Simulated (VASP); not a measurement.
# Si (R-3m) in VASP: a series of runs

Si is run at these levels: r2SCAN; tasks: dielectric tensor.

Program: VASP 6.6.1. These are calculated values, not measurements. Logs are shortened: lines on timing, memory, paths and dates and some standing lists are left out, and cuts for length are marked.

### Step 1. The cell of the first run

Symmetry: R-3m, No. 166, trigonal system. Conventional cell: a = 3.927 Å, b = 3.927 Å, c = 9.355 Å, α = 90.00°, β = 90.00°, γ = 120.00°. Within 3.1 Å of Si (site symmetry 3m) lie 4 Si at 2.36 to 2.39 Å.

### Step 2. Dielectric tensor, r2SCAN (epitaxial 111 strain +2.0%)

Contents of INCAR:

```
PREC = Accurate ; ENCUT = 520
EDIFF = 1E-8 ; ISMEAR = 0
SIGMA = 0.01 ; LREAL = False
LASPH = True ; NELM = 60
ALGO = Normal ; ISIF = 2
LWAVE = False ; LCHARG = False
METAGGA = R2SCAN ; LMIXTAU = True
LCALCEPS = True
```

Contents of KPOINTS:

```
Automatic mesh
0
Gamma
  6 6 6
```

Contents of POSCAR:

```
Si
1.0
   -0.0506090239      2.7259522496      2.7259522496
    2.7259522496     -0.0506090239      2.7259522496
    2.7259522496      2.7259522496     -0.0506090239
Si
2
Direct
   -0.0011050607     -0.0011050607     -0.0011050607
    0.2511050607      0.2511050607      0.2511050607
```

Potentials or basis: VASP PAW PBE potentials, release 64 (Si).

Run with:

```bash
> cat potpaw_PBE.64/Si/POTCAR > POTCAR
> mpirun -np 1 vasp_std > vasp.out
```

OUTCAR:

```text
PREC = Accurate
   ENCUT = 520
   EDIFF = 1E-8
   ISMEAR = 0
   LREAL = False
   LASPH = True
   NELM = 60
   ISIF = 2
   METAGGA = R2SCAN

 ion  position               nearest neighbor table
   1  0.999  0.999  0.999-   2 2.36   2 2.39   2 2.39   2 2.39
   2  0.251  0.251  0.251-   1 2.36   1 2.39   1 2.39   1 2.39

  LATTYP: Found a trigonal (rhomboedric) cell.
 ALAT       =     3.8554108221
 COS(alpha) =     0.4813514121

  Lattice vectors:

 A1 = (  -0.0506090239,   2.7259522496,   2.7259522496)
 A2 = (   2.7259522496,  -0.0506090239,   2.7259522496)
 A3 = (   2.7259522496,   2.7259522496,  -0.0506090239)

Analysis of symmetry for initial positions (statically):
=====================================================================
 Subroutine PRICEL returns:
 Original cell was already a primitive cell.

 Routine SETGRP: Setting up the symmetry group for a
 trigonal (rhombohedral) supercell.

 Subroutine GETGRP returns: Found 12 space group operations
 (whereof  6 operations were pure point group operations)
 out of a pool of 12 trial point group operations.

The static configuration has the point symmetry C_3v.
 The point group associated with its full space group is D_3d.

Analysis of symmetry for dynamics (positions and initial velocities):
=====================================================================
 Subroutine PRICEL returns:
 Original cell was already a primitive cell.

 Routine SETGRP: Setting up the symmetry group for a
 trigonal (rhombohedral) supercell.

 Subroutine GETGRP returns: Found 12 space group operations
 (whereof  6 operations were pure point group operations)
 out of a pool of 12 trial point group operations.

The dynamic configuration has the point symmetry C_3v.
 The point group associated with its full space group is D_3d.

 Subroutine INISYM returns: Found 12 space group operations
 (whereof  6 operations are pure point group operations),
 and found     1 'primitive' translations

----------------------------------------------------------------------------------------

                                     Primitive cell

  volume of cell :      41.6402

  direct lattice vectors                    reciprocal lattice vectors
    -0.050609024  2.725952250  2.725952250    -0.178391562  0.181766166  0.181766166
     2.725952250 -0.050609024  2.725952250     0.181766166 -0.178391562  0.181766166
     2.725952250  2.725952250 -0.050609024     0.181766166  0.181766166 -0.178391562

  length of vectors
     3.855410822  3.855410822  3.855410822     0.312892038  0.312892038  0.312892038

  position of ions in fractional coordinates (direct lattice)
     0.998894939  0.998894939  0.998894939
     0.251105061  0.251105061  0.251105061

  ion indices of the primitive-cell ions
   primitive index   ion index
                 1           1
                 2           2

----------------------------------------------------------------------------------------

 KPOINTS: Automatic mesh

Automatic generation of k-mesh.
 Grid dimensions read from file:
 generate k-points for:    6    6    6

 Generating k-lattice:

  Cartesian coordinates                     Fractional coordinates (reciprocal lattice)
    -0.029731927  0.030294361  0.030294361     0.166666667 -0.000000000 -0.000000000
     0.030294361 -0.029731927  0.030294361    -0.000000000  0.166666667 -0.000000000
     0.030294361  0.030294361 -0.029731927    -0.000000000 -0.000000000  0.166666667

  Length of vectors
     0.052148673  0.052148673  0.052148673

  Shift w.r.t. Gamma in fractional coordinates (k-lattice)
     0.000000000  0.000000000  0.000000000

 Subroutine IBZKPT returns following result:
 ===========================================

 Found     32 irreducible k-points:

 Following reciprocal coordinates:
            Coordinates               Weight
  0.000000  0.000000  0.000000      1.000000
  0.166667  0.000000 -0.000000      6.000000
  0.333333 -0.000000 -0.000000      6.000000
  0.500000  0.000000  0.000000      3.000000
  0.166667  0.166667 -0.000000      6.000000
  0.333333  0.166667 -0.000000     12.000000
[... 16 lines left out ...]
  0.500000  0.500000  0.166667      6.000000
 -0.333333  0.500000  0.166667     12.000000
 [... further k-points ...]
   k-points           NKPTS =     32   k-points in BZ     NKDIM =     32   number of bands    NBANDS=      8
   number of dos      NEDOS =    301   number of ions     NIONS =      2
   total plane-waves  NPLWV =  27000
   dimension x,y,z NGX =    30 NGY =   30 NGZ =   30
   dimension x,y,z NGXF=    60 NGYF=   60 NGZF=   60
   ions per type =               2
   NGX,Y,Z   is equivalent  to a cutoff of  12.94, 12.94, 12.94 a.u.
   NGXF,Y,Z  is equivalent  to a cutoff of  25.87, 25.87, 25.87 a.u.
 SYSTEM =  unknown system
   PREC   = accura    normal or accurate (medium, high low for compatibility)
   ISTART =      0    job   : 0-new  1-cont  2-samecut
   ICHARG =      2    charge: 1-file 2-atom 10-const
   ISPIN  =      1    spin polarized calculation?
   LNONCOLLINEAR =      F non collinear calculations
   LSORBIT =      F    spin-orbit coupling
   LASPH  =      T    aspherical Exc in radial PAW
   ENCUT  =  520.0 eV  38.22 Ry    6.18 a.u.   7.17  7.17  7.17*2*pi/ulx,y,z
   NELM   =     60;   NELMIN=  2; NELMDL= -5     # of ELM steps
   EDIFF  = 0.1E-07   stopping-criterion for ELM
   LREAL  =      F    real-space projection
   EDIFFG = 0.1E-06   stopping-criterion for IOM
   NSW    =      0    number of steps for IOM
   IBRION =     -1    ionic relax: 0-MD 1-quasi-New 2-CG
   NFREE  =      0    steps in history (QN), initial steepest desc. (CG)
   ISIF   =      2    stress and relaxation
   ISYM   =      2    0-nonsym 1-usesym 2-fastsym
   POTIM  = 0.5000    time-step for ionic-motion
   TEBEG  =    0.0;   TEEND  =   0.0 temperature during run
   PSTRESS=    0.0 pullay stress
   NELECT =       8.0000    total number of electrons
   NUPDOWN=      -1.0000    fix difference up-down
   EMIN   =  10.00;   EMAX   =-10.00  energy-range for DOS
   EFERMI =   0.00;   METHOD = LEGACY
   ISMEAR =     0;   SIGMA  =   0.01  broadening in eV -4-tet -1-fermi 0-gaus
   EFERMI_NEDOS =   21; number of points for ismear=-14 and -15
   IALGO  =     38    algorithm
   IMIX   =      4    mixing-type and parameters
     AMIX     =   0.40;   BMIX     =  1.00
     AMIX_MAG =   1.60;   BMIX_MAG =  1.00
  volume/ion in A,a.u.               =      20.82       140.50
  Fermi-wavevector in a.u.,A,eV,Ry     =   0.944642  1.785115 12.141144  0.892349
  Thomas-Fermi vector in A             =   2.072467
   LORBIT       =      0    0 simple, 1 ext, 2 COOP (PROOUT), +10 PAW based schemes
   METAGGA = R2SCAN    functional components
   LHFCALC =     F    Hartree Fock is set to
   AEXX    =    0.0000 exact exchange contribution
   IVDW    =     0    specifies the selected vdW correction
   LEPSILON=     F    determine dielectric tensor
   LRPA    =     F    only Hartree local field effects (RPA)
   LRPA       =     F
 non-spin polarized calculation
 Gauss-broadening in eV      SIGMA  =   0.01
  energy-cutoff  :      520.00
  volume of cell :       41.64
 maximum number of plane-waves:      1140
 NGX is ok and might be reduce to    30
   NGX = 15   NGY = 15   NGZ = 15

 Total electronic dipole moment: p[elc]=(     0.00000     0.00000     0.00000 ) |e| Angst

 number of electron       8.0000000 magnetization

 Free energy of the ion-electron system (eV)
  ---------------------------------------------------
  ext. energy  EPLUGINS =         0.00000000
  ---------------------------------------------------
  free energy    TOTEN  =       -17.50521687 eV

  energy without entropy =      -17.50521687  energy(sigma->0) =      -17.50521687

 E-fermi :   5.5776     XC(G=0):  -9.6967

 val. band max:        5.5030274022   @ k =   0.0000   0.0000   0.0000
 cond. band min:   10000.0000000000   @ k =   0.0000   0.0000   0.0000
 fundamental gap:   9994.4969725978
 Fermi energy:         5.5776213766

 k-point     1 :       0.0000    0.0000    0.0000
  band No.  band energies     occupation
      1      -6.8997      2.00000
      2       5.2791      2.00000
      3       5.2792      2.00000
      4       5.5030      2.00000
      5   10000.0000      0.00000
      6   10000.0000      0.00000
      7   10000.0000      0.00000
      8   10000.0000      0.00000
[... 243 lines left out ...]
 k-point    24 :      -0.3333    0.5000    0.1667
  band No.  band energies     occupation
      1      -2.6323      2.00000
      2      -2.4899      2.00000
      3       1.6398      2.00000
      4       1.7527      2.00000
      5   10000.0000      0.00000
      6   10000.0000      0.00000
      7   10000.0000      0.00000
      8   10000.0000      0.00000

 [... further k-points ...]

------------------------ aborting loop because EDIFF is reached ----------------------------------------

            Ionic dipole moment: p[ion]=(     5.40130     5.40130     5.40130 ) |e| Angst

 Total electronic dipole moment: p[elc]=(    -0.00029    -0.00029     0.02384 ) |e| Angst

 MACROSCOPIC STATIC DIELECTRIC TENSOR (including local field effects)
 ------------------------------------------------------
          11.359628    -0.126493    -0.126493
          -0.126493    11.359628    -0.126493
          -0.126493    -0.126493    11.359628
 ------------------------------------------------------

 PIEZOELECTRIC TENSOR (including local field effects) (e Angst)
          XX          YY          ZZ          XY          YZ          ZX
  --------------------------------------------------------------------------------
  x    -0.00000    -0.00000    -0.00000    -0.00000     0.00000    -0.00000
  y    -0.00000     0.00000    -0.00000    -0.00000     0.00000     0.00000
  z     0.00000     0.00000    -0.00000     0.00000     0.00000     0.00000

 PIEZOELECTRIC TENSOR (including local field effects) (C/m^2)
          XX          YY          ZZ          XY          YZ          ZX
  --------------------------------------------------------------------------------
  x    -0.00000    -0.00000    -0.00000    -0.00000     0.00000    -0.00000
  y    -0.00000     0.00000    -0.00000    -0.00000     0.00000     0.00000
  z     0.00000     0.00000    -0.00000     0.00000     0.00000     0.00000

 BORN EFFECTIVE CHARGES (including local field effects) (in |e|, cummulative output)
 ---------------------------------------------------------------------------------
 ion    1
    1    -0.00000    -0.00000    -0.00000
    2    -0.00000    -0.00000    -0.00000
    3     0.00000     0.00000     0.00000
 ion    2
    1     0.00000     0.00000     0.00000
    2     0.00000     0.00000     0.00000
    3    -0.00000    -0.00000     0.00000

  FORCE on cell =-STRESS in cart. coord.  units (eV):
  Direction    XX          YY          ZZ          XY          YZ          ZX
  --------------------------------------------------------------------------------------
  -------------------------------------------------------------------------------------
  Total       -0.7892999     -0.7892999     -0.7892999      0.3752018      0.3752018      0.3752018
  in kB      -30.3696769    -30.3696769    -30.3696769     14.4365366     14.4365366     14.4365366
  external PRESSURE =     -30.3696769 kB  Pullay stress =       0.0000000 kB

 VOLUME and BASIS-vectors are now :
 -----------------------------------------------------------------------------
  energy-cutoff  :      520.00
  volume of cell :       41.64
      direct lattice vectors                 reciprocal lattice vectors
    -0.050609024  2.725952250  2.725952250    -0.178391562  0.181766166  0.181766166
     2.725952250 -0.050609024  2.725952250     0.181766166 -0.178391562  0.181766166
     2.725952250  2.725952250 -0.050609024     0.181766166  0.181766166 -0.178391562

 POSITION                                       TOTAL-FORCE (eV/Angst)
 -----------------------------------------------------------------------------------
      5.39533      5.39533      5.39533         0.003174      0.003174      0.003174
      1.35629      1.35629      1.35629        -0.003174     -0.003174     -0.003174
 -----------------------------------------------------------------------------------
    total drift:                                0.000000     -0.000000     -0.000000

  FREE ENERGIE OF THE ION-ELECTRON SYSTEM (eV)
  ---------------------------------------------------
  free  energy   TOTEN  =       -17.5052168662 eV

  energy  without entropy=      -17.5052168662  energy(sigma->0) =      -17.50521687
```

Wall time 37 min (1 thread of Intel Xeon 8259CL, shared host); peak memory 0.25 GiB.

What came out:

- Band gap on the k mesh: 0.70 eV (least direct gap 2.49 eV)
- Electronic dielectric tensor (diagonal): 11.36
- Born charges (mean of the diagonal): Si +0.00 e

Electronic dielectric tensor:
```
11.36 -0.13 -0.13
-0.13 11.36 -0.13
-0.13 -0.13 11.36
```

Born effective charge tensors (e):
atom 1, Si
```
0.00 0.00 0.00
0.00 0.00 0.00
0.00 0.00 0.00
```
atom 2, Si
```
0.00 0.00 0.00
0.00 0.00 0.00
0.00 0.00 0.00
```

Dipole moments of the cell (e·Å, modulo the quantum; the electronic one includes what the last applied field induces): ionic 5.401, 5.401, 5.401; electronic 0.000, 0.000, 0.024

Caveat: the cell differs from its parent crystal (epitaxial 111 strain +2.0%); the PAW data sets were made with another functional, which shifts forces and pressure a little.

(Part 1 of 2 ends here.)

Where the log of VASP gives a gap of about 10000 eV, its empty bands hold a placeholder energy. The results here don't use that gap.

Follow-up:

The output of one of the VASP runs behind these results (Si, r2SCAN, 6×6×6 mesh) holds a warning:

```
One or more components of EFIELD_PEAD are too large for comfort. In
all probability, you are too near to the onset of Zener tunneling.
Possible SOLUTIONS:
) Choose a smaller electric field.
) Use a less dense grid of k-points.
```

The finite field is too strong for this gap and k mesh. Near the onset of Zener tunnelling the polarised state is no longer stable, and the response needn't be linear. A weaker field also needs a tight EDIFF, as the signal shrinks with it.

So the calculation was run again with this line in the INCAR, all else as before:

```
EFIELD_PEAD = 0.002 0.002 0.002
```

The warning no longer appears.

|  | first run | second run |
| --- | --- | --- |
| electronic dielectric constant, mean of the diagonal | 11.36 | 11.40 |

Here the values hardly move, which could only be known by checking.

Both runs used VASP 6.6.1, the later one in a build with local bug fixes. The second took 263 s on one core of an Intel Xeon 6975P-C, on a shared host.
